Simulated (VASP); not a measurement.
# Tellurium: structure and properties in VASP, part 2 of 5

What structure and properties does PBEsol give Tellurium, and how near are they to the measured ones? The start is a cell from a database of measured crystal structures.

VASP 6.6.1, plane waves and PAW; the level of theory is named at each step.

So far, gap on the k-mesh (eV): step 2 (relaxing cell and atoms (PBEsol)) 0.449. The relaxed cell has a = 4.325, c = 5.965 Å (conventional setting).

The database entry behind the starting cell differs from later determinations by our own check (inner coordinate of an old entry), so it need not match the best structure at ambient conditions.

### 3. Second relaxation

Level of this step: PBEsol; plane waves and PAW (Te) (VASP).

The basis stayed that of the start cell while the cell moved. A rerun from the cell reached resets it; the error of the finite cutoff stays.

Contents of INCAR:

```
SYSTEM = Te
PREC = Accurate
ENCUT = 400
EDIFF = 1E-06
NELM = 100
ISMEAR = 0
SIGMA = 0.05
LREAL = .FALSE.
ALGO = Normal
GGA = PS
NBANDS = 15
LORBIT = 11
LWAVE = .FALSE.
LCHARG = .FALSE.
KPAR = 2
IBRION = 2
NSW = 60
ISIF = 3
EDIFFG = -0.01
```

Contents of POSCAR:

```
Te
1.0
    4.3253471060      0.0000000000      0.0000000000
   -2.1626735530      3.7458604741      0.0000000000
    0.0000000000      0.0000000000      5.9653417255
Te
3
Direct
    0.2817790057      0.0000000000      0.3333333333
    0.0000000000      0.2817790057      0.6666666667
    0.7182209943      0.7182209943      0.0000000000
```

Contents of KPOINTS:

```
Automatic mesh
0
Gamma
5 5 4
0 0 0
```

Potentials, in the order of the species: Te (PBE family, release 64).

Run with:

```console
$ mpirun -np 2 vasp_std
```

Output:

```text
[banner, memory and clock lines left out]
running    2 mpi-ranks, on    1 nodes
 distrk:  each k-point on    1 cores,    2 groups
 distr:  one band on    1 cores,    1 groups

 POSCAR found type information on POSCAR Te
 POSCAR found :  1 types and       3 ions
 [... a notice as in an earlier step ...]

 LDA part: xc-table for (Slater+PW92), standard interpolation
 POSCAR, INCAR and KPOINTS ok, starting setup
 FFT: planning ... GRIDC
 FFT: planning ... GRID_SOFT
 FFT: planning ... GRID
 WAVECAR not read
 entering main loop
       N       E                     dE             d eps       ncg     rms          rms(c)
DAV:   1     0.633869500544E+02    0.63387E+02   -0.57235E+03   510   0.783E+02
DAV:   2    -0.659294590852E+01   -0.69980E+02   -0.65916E+02   678   0.131E+02
DAV:   3    -0.105237841223E+02   -0.39308E+01   -0.39156E+01   608   0.354E+01
DAV:   4    -0.105921491405E+02   -0.68365E-01   -0.68358E-01   797   0.547E+00
DAV:   5    -0.105928634908E+02   -0.71435E-03   -0.71435E-03   650   0.462E-01    0.135E+01
DAV:   6    -0.105709492100E+02    0.21914E-01   -0.13548E-02   636   0.704E-01    0.839E+00
DAV:   7    -0.105636944584E+02    0.72548E-02   -0.29015E-02   601   0.101E+00    0.255E-01
DAV:   8    -0.105632019221E+02    0.49254E-03   -0.49302E-03   566   0.404E-01    0.128E-01
DAV:   9    -0.105632178486E+02   -0.15926E-04   -0.13118E-04   692   0.803E-02    0.824E-02
DAV:  10    -0.105632179935E+02   -0.14491E-06   -0.14552E-05   645   0.245E-02    0.128E-02
DAV:  11    -0.105632158802E+02    0.21134E-05   -0.55554E-06   650   0.139E-02    0.469E-03
DAV:  12    -0.105632159718E+02   -0.91686E-07   -0.49307E-07   318   0.442E-03
   1 F= -.10563216E+02 E0= -.10563216E+02  d E =-.105632E+02
 curvature:   0.00 expect dE= 0.000E+00 dE for cont linesearch  0.000E+00
 trial: gam= 0.00000 g(F)=  0.611E-06 g(S)=  0.587E-06 ort = 0.000E+00 (trialstep = 0.100E+01)
 search vector abs. value=  0.120E-05
 reached required accuracy - stopping structural energy minimisation
```

Run time: 7.8 s. Hardware: 2 MPI ranks of AMD EPYC 7R43, shared host; peak memory 0.28 GiB; 14 s of CPU time.

OUTCAR, selected parts (step 3):

```text
  LATTYP: Found a hexagonal cell.
 ALAT       =     4.3253471060
 C/A-ratio  =     1.3791590777

 Found     17 irreducible k-points:

   dimension x,y,z NGX =    28 NGY =   28 NGZ =   40
   dimension x,y,z NGXF=    56 NGYF=   56 NGZF=   80

   ENCUT  =  400.0 eV  29.40 Ry    5.42 a.u.   7.05  7.05  9.73*2*pi/ulx,y,z

   NELECT =      18.0000    total number of electrons

 E-fermi :   6.5711

 k-point     1 :       0.0000    0.0000    0.0000
  band No.  band energies     occupation
    ...
      5       3.8737      2.00000
      6       3.8737      2.00000
      7       4.7379      2.00000
      8       4.7379      2.00000
      9       5.4227      2.00000
     10       7.4820      0.00000
     11       7.4820      0.00000
     12       8.1714      0.00000
     13      11.2863      0.00000
     14      11.2863      0.00000
    ...

 k-point     2 :       0.2000   -0.0000    0.0000
  band No.  band energies     occupation
    ...
      5       2.7306      2.00000
      6       3.1869      2.00000
      7       5.3787      2.00000
      8       5.5319      2.00000
      9       5.6982      2.00000
     10       7.2159      0.00000
     11       7.4041      0.00000
     12       7.8959      0.00000
     13      10.2587      0.00000
     14      11.4783      0.00000
    ...

  Total       -0.0025593     -0.0025593      0.0048368      0.0000000      0.0000000      0.0000000
  in kB       -0.0424253     -0.0424253      0.0801790      0.0000000      0.0000000      0.0000000
  external PRESSURE =      -0.0015572 kB  Pullay stress =       0.0000000 kB

  energy-cutoff  :      400.00
  volume of cell :       96.65
      direct lattice vectors                 reciprocal lattice vectors
     4.325347106  0.000000000  0.000000000     0.231195318  0.133480679  0.000000000
    -2.162673553  3.745860474  0.000000000     0.000000000  0.266961358  0.000000000
     0.000000000  0.000000000  5.965341726     0.000000000  0.000000000  0.167634990

 POSITION                                       TOTAL-FORCE (eV/Angst)
 -----------------------------------------------------------------------------------
      1.21879      0.00000      1.98845         0.002055     -0.000000      0.000000
     -0.60940      1.05550      3.97689        -0.001028      0.001780     -0.000000
      1.55328      2.69036      0.00000        -0.001028     -0.001780      0.000000
 -----------------------------------------------------------------------------------
    total drift:                               -0.000000     -0.000000      0.000000

  FREE ENERGIE OF THE ION-ELECTRON SYSTEM (eV)
  ---------------------------------------------------
  free  energy   TOTEN  =       -10.5632159718 eV

  energy  without entropy=      -10.5632159718  energy(sigma->0) =      -10.56321597

[... 5 parts as in an earlier step ...]

[... 7 further parts left out ...]
```

CONTCAR:

```
Te
   1.00000000000000
     4.3253471059999997    0.0000000000000000    0.0000000000000000
    -2.1626735529999999    3.7458604741000001    0.0000000000000000
     0.0000000000000000    0.0000000000000000    5.9653417255000001
  Te
     3
Direct
     0.2817790057000025    0.0000000000000000    0.3333333332999970
     0.0000000000000000    0.2817790057000025    0.6666666667000030
     0.7182209942999975    0.7182209942999975    0.0000000000000000
```

This mesh shows a gap, but another run on the same cell finds none, so it misses the points where the bands meet.

Little changed from the start: no atom moved by 0.005 Å and no cell edge by 0.1 %.

Numbers from this step:

* pressure: -1.56e-4 GPa
* SCF cycles over all ionic steps: 12

It ends with a largest force of 0.002 eV/Å and a pressure of 0.00 GPa. The volume moved by under 0.01 %: the run met its threshold at the first step.

### 4. Density, ELF and potential (PBEsol)

The relaxed cell gets a fresh self-consistent run, on a basis set for its own volume, to fix the density and to check the remaining stress.

Changes to INCAR since step 3:

```diff
@@ -13,7 +13,5 @@
 LWAVE = .FALSE.
-LCHARG = .FALSE.
-KPAR = 2
-IBRION = 2
-NSW = 60
-ISIF = 3
-EDIFFG = -0.01
+LCHARG = .TRUE.
+ISIF = 2
+LELF = .TRUE.
+LVHAR = .TRUE.
```

POSCAR is that of step 3.

KPOINTS is that of step 3.

Run with:

```console
$ mpirun -np 2 vasp_std
```

Output:

```text
[banner, memory and clock lines left out]
running    2 mpi-ranks, on    1 nodes
 distrk:  each k-point on    2 cores,    1 groups
 distr:  one band on    1 cores,    2 groups

 POSCAR found type information on POSCAR Te
 POSCAR found :  1 types and       3 ions
 [... a notice as in an earlier step ...]

 LDA part: xc-table for (Slater+PW92), standard interpolation
|                                                                             |
|           W    W    AA    RRRRR   N    N  II  N    N   GGGG   !!!           |
|           W    W   A  A   R    R  NN   N  II  NN   N  G    G  !!!           |
|           W    W  A    A  R    R  N N  N  II  N N  N  G       !!!           |
|           W WW W  AAAAAA  RRRRR   N  N N  II  N  N N  G  GGG   !            |
|           WW  WW  A    A  R   R   N   NN  II  N   NN  G    G                |
|           W    W  A    A  R    R  N    N  II  N    N   GGGG   !!!           |
|                                                                             |
|     The number of bands has been changed from the values supplied in [...]  |
|     The orbitals not found in the WAVECAR file will be initialized with     |
|     random numbers, which is usually adequate. For correlated               |
|     calculations, however, you should redo the groundstate calculation.     |
|     I found NBANDS = 15. Now, NBANDS = 16.                                  |
|                                                                             |

 POSCAR, INCAR and KPOINTS ok, starting setup
 FFT: planning ... GRIDC
 FFT: planning ... GRID_SOFT
 FFT: planning ... GRID
 WAVECAR not read
 entering main loop
       N       E                     dE             d eps       ncg     rms          rms(c)
DAV:   1     0.626246619988E+02    0.62625E+02   -0.55687E+03   544   0.729E+02
DAV:   2    -0.661519064873E+01   -0.69240E+02   -0.65828E+02   712   0.127E+02
DAV:   3    -0.105248509951E+02   -0.39097E+01   -0.38954E+01   672   0.331E+01
DAV:   4    -0.105921953577E+02   -0.67344E-01   -0.67340E-01   840   0.514E+00
DAV:   5    -0.105928660828E+02   -0.67073E-03   -0.67072E-03   728   0.426E-01    0.135E+01
DAV:   6    -0.105709524311E+02    0.21914E-01   -0.12915E-02   720   0.659E-01    0.839E+00
DAV:   7    -0.105636909236E+02    0.72615E-02   -0.28164E-02   624   0.951E-01    0.252E-01
DAV:   8    -0.105632029247E+02    0.48800E-03   -0.47583E-03   616   0.378E-01    0.128E-01
DAV:   9    -0.105632178278E+02   -0.14903E-04   -0.12621E-04   776   0.743E-02    0.838E-02
DAV:  10    -0.105632179720E+02   -0.14411E-06   -0.14254E-05   696   0.229E-02    0.125E-02
DAV:  11    -0.105632158801E+02    0.20919E-05   -0.51806E-06   672   0.130E-02    0.465E-03
DAV:  12    -0.105632159719E+02   -0.91807E-07   -0.46150E-07   392   0.407E-03
   1 F= -.10563216E+02 E0= -.10563216E+02  d E =-.843340E-11
```

It took 8.2 s on 2 MPI ranks; peak memory 0.22 GiB; 15 s of CPU time.

From OUTCAR (step 4):

```text
 Found     17 irreducible k-points:

   k-points           NKPTS =     17   k-points in BZ     NKDIM =     17   number of bands    NBANDS=     16

   NELECT =      18.0000    total number of electrons

 E-fermi :   6.5486

 k-point     1 :       0.0000    0.0000    0.0000
  band No.  band energies     occupation
    ...
      5       3.8737      2.00000
      6       3.8737      2.00000
      7       4.7379      2.00000
      8       4.7379      2.00000
      9       5.4227      2.00000
     10       7.4819      0.00000
     11       7.4819      0.00000
     12       8.1714      0.00000
     13      11.2863      0.00000
     14      11.2863      0.00000
    ...

  Total       -0.0024946     -0.0024946      0.0048165      0.0000000      0.0000000      0.0000000
  in kB       -0.0413526     -0.0413526      0.0798420      0.0000000      0.0000000      0.0000000
  external PRESSURE =      -0.0009544 kB  Pullay stress =       0.0000000 kB

 POSITION                                       TOTAL-FORCE (eV/Angst)
 -----------------------------------------------------------------------------------
      1.21879      0.00000      1.98845         0.002059      0.000000     -0.000000
     -0.60940      1.05550      3.97689        -0.001030      0.001783      0.000000
      1.55328      2.69036      0.00000        -0.001030     -0.001783      0.000000
 -----------------------------------------------------------------------------------
    total drift:                               -0.000000     -0.000000      0.000000

  FREE ENERGIE OF THE ION-ELECTRON SYSTEM (eV)
  ---------------------------------------------------
  free  energy   TOTEN  =       -10.5632159719 eV

  energy  without entropy=      -10.5632159719  energy(sigma->0) =      -10.56321597

[... 15 parts as in an earlier step ...]
```

This step gave:

| Quantity | Value |
| --- | --- |
| SCF cycles | 12 |
| bands | 16 |
| Fermi energy | 6.549 eV |
| pressure | -9.54e-5 GPa |

Valence electrons inside each PAW sphere by angular momentum. Sphere charges, by row:

```
atom  s (e)  p (e)  d (e)  tot (e)
 Te1  1.438    1.8  0.046    3.285
 Te2  1.438    1.8  0.046    3.285
 Te3  1.438    1.8  0.046    3.285
```

Valence density in the ac plane at fractional y = 0.000, with atoms of Te within 0.2 Å of it. It is the smooth field of the valence electrons, not physical close to the nuclei.

Ten even steps from '_' (-0.32 e/Å³) to '@' (0.50 e/Å³), each cell a mean:
```
**++++==========++**##%%%%%%
**++============++**##%%%%##
**++==============++**##%%##
**++============++++##%%%%##
**++============++**##%%%%%%
**++++==========++**##%%%%%%
##**++==========++**##%%%%%%
******++++++++++++****######
**########****++++++********
##%%@@@@@@@@%%**++++++++++**
##@@@@%%%%@@@@##**++==++++++
##@@%%==::**@@%%**++====++++
##@@##..__++@@@@**++======++
##@@%%++==##@@%%**++====++++
##%%@@@@@@@@@@##**++++++++**
####%%@@@@%%##**++++++++****
************++++++++****####
****++++++++==++++**####%%##
##**++==========++**##%%%%%%
```
Columns run along a (4.3 Å), rows up along c (6.0 Å). Atoms in or near the plane, at fractional coordinates: Te at (0.28, 0.33).

ELF in the ac plane at fractional y = 0.000, with atoms of Te within 0.2 Å of it. It is the smooth field of the valence electrons, not physical close to the nuclei.

Values, 19 rows by 14 columns, each cell a mean:
```
0.59 0.45 0.25 0.12 0.05 0.04 0.06 0.20 0.43 0.64 0.73 0.75 0.74 0.69
0.56 0.41 0.23 0.10 0.04 0.02 0.04 0.15 0.31 0.51 0.63 0.70 0.71 0.67
0.53 0.38 0.21 0.09 0.03 0.02 0.03 0.10 0.22 0.39 0.54 0.64 0.67 0.64
0.53 0.39 0.21 0.09 0.03 0.02 0.04 0.11 0.24 0.42 0.56 0.66 0.68 0.65
0.57 0.42 0.23 0.10 0.04 0.03 0.05 0.16 0.34 0.54 0.66 0.72 0.72 0.68
0.59 0.45 0.26 0.13 0.06 0.05 0.07 0.21 0.46 0.68 0.76 0.77 0.74 0.69
0.59 0.46 0.30 0.20 0.14 0.10 0.10 0.21 0.46 0.72 0.80 0.80 0.75 0.69
0.58 0.49 0.43 0.40 0.38 0.32 0.23 0.21 0.36 0.64 0.77 0.78 0.74 0.67
0.57 0.57 0.61 0.65 0.66 0.61 0.50 0.31 0.29 0.45 0.63 0.69 0.65 0.61
0.59 0.69 0.76 0.78 0.80 0.80 0.75 0.55 0.33 0.27 0.37 0.46 0.48 0.49
0.63 0.75 0.78 0.77 0.78 0.83 0.85 0.75 0.49 0.22 0.17 0.21 0.29 0.42
0.65 0.75 0.74 0.68 0.68 0.79 0.86 0.83 0.62 0.25 0.10 0.10 0.20 0.40
0.66 0.75 0.72 0.62 0.63 0.77 0.85 0.84 0.66 0.27 0.09 0.07 0.18 0.39
0.65 0.75 0.76 0.70 0.71 0.81 0.86 0.81 0.60 0.24 0.11 0.11 0.21 0.40
0.62 0.74 0.79 0.79 0.80 0.83 0.83 0.70 0.43 0.22 0.22 0.28 0.34 0.44
0.58 0.66 0.73 0.76 0.77 0.76 0.69 0.47 0.31 0.31 0.45 0.54 0.54 0.53
0.57 0.54 0.56 0.58 0.59 0.53 0.41 0.27 0.30 0.51 0.68 0.73 0.69 0.63
0.59 0.48 0.37 0.32 0.28 0.22 0.17 0.21 0.40 0.68 0.79 0.79 0.75 0.68
0.59 0.46 0.29 0.17 0.11 0.08 0.09 0.21 0.47 0.72 0.79 0.79 0.75 0.69
```
Columns run along a (4.3 Å), rows up along c (6.0 Å). Atoms in or near the plane, at fractional coordinates: Te at (0.28, 0.33).

Electrostatic potential energy in the ac plane at fractional y = 0.000, with atoms of Te within 0.2 Å of it. With pseudopotentials it is smooth inside the atoms' cores, unlike the true potential.

Ten even steps from '0' (-88 eV) to '9' (4 eV), each cell a mean:
```
99999999999888
99999999999999
99999999999999
99999999999999
99999999999989
99999999999888
99999999999888
99999999999989
99998999999999
99766789999999
97421358999999
86100038999999
85100027999999
86200038999999
98532479999999
99877889999999
99999999999999
99999999999888
99999999999888
```
Columns run along a (4.3 Å; values clipped at the 3rd and 97th percentile), rows up along c (6.0 Å). Atoms in or near the plane, at fractional coordinates: Te at (0.28, 0.33).

In this run the pressure is 0.00 GPa, small enough to go on.

[end of part 2 of 5]

[Lines on the potential files, build, host, timing and source positions are cut from VASP's logs without a mark.]

[Logs are printed without paths, hosts, clocks, repeated set-up lines and the standing remarks that a program may print on its own settings, such as how far it seeks lower states.]

[Hosts, paths, dates, database ids (printed as entryN), source tags and the programs' standing remarks are cut or masked in the printed files.]

[In band tables of VASP the shares of atoms and orbitals are scaled to a sum of 1 inside the atoms' spheres.]
